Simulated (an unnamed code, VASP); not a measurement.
## Two plane-wave programs on MgO

```
CELL_PARAMETERS angstrom
2.10850 2.10850 0.00000
-2.10850 2.10850 0.00000
0.00000 2.10850 2.10850
ATOMIC_POSITIONS crystal
Mg 0.00000 0.00000 0.00000
O 0.50000 0.50000 0.00000
```

Alike in both runs: task relaxation of cell and atoms; functional LDA; k mesh 14 × 14 × 14; occupations fermi-dirac, width 0.05 eV; no spin polarisation.

|  | VASP | unnamed code |
| --- | --- | --- |
| version | VASP 6.6.1 | unnamed code |
| potentials or method | VASP PAW LDA potentials, release 64 (Mg_sv, O) | PAW with the unnamed code's default frozen-core files, scalar-relativistic |
| plane-wave cutoff (eV) | 600 | 420 |
| valence electrons in the cell | 16 | 16 |

The unnamed code gave:

- gap on the k mesh at the Fermi level, each at its own relaxed structure (eV): 5.03
- relaxed volume (Å³/atom): 8.99
- relaxed cell length with the largest relative difference (Å): 2.941

Which values does VASP return?

gap on the k mesh at the Fermi level, each at its own relaxed structure (eV): 5.04; relaxed volume (Å³/atom): 9.01; relaxed cell length with the largest relative difference (Å): 2.943.

LDA's correlation is that of Perdew and Zunger in VASP and of Perdew and Wang (1992) in the unnamed code.

Noted on VASP's run: the cutoff is short for stress, so the pressure is rough.

A second look at the settings:

A setting needs another look in the VASP run above. ENCUT = 600 eV leaves little margin over the default cutoff (ENMAX) of the Mg_sv potential. An incomplete basis shows most in the stress, where it acts as a false pressure (Pulay stress), and so also in a relaxed cell. The usual choice for stresses is about 1.3 times the largest ENMAX.

The run was repeated with this line in the INCAR, all else as before:

```
ENCUT = 650
```

|  | first run | second run |
| --- | --- | --- |
| relaxed volume per atom (Å³) | 9.01 | 8.99 |
| relaxed length of the first cell vector (Å) | 2.943 | 2.941 |
| gap on the k mesh (eV) | 5.04 | 5.06 |

Here the values hardly move, which could only be known by checking.

Both runs used VASP 6.6.1, the later one in a build with local bug fixes that don't change this comparison.

The programs were launched with these commands:

- VASP: `mpirun -np 1 vasp_std > vasp.out`
- unnamed code: `dft run input.yaml --threads 1 --pin off --max-ram 3072MiB --backend cpu --events-out ev --progress --plain --runs-dir out`
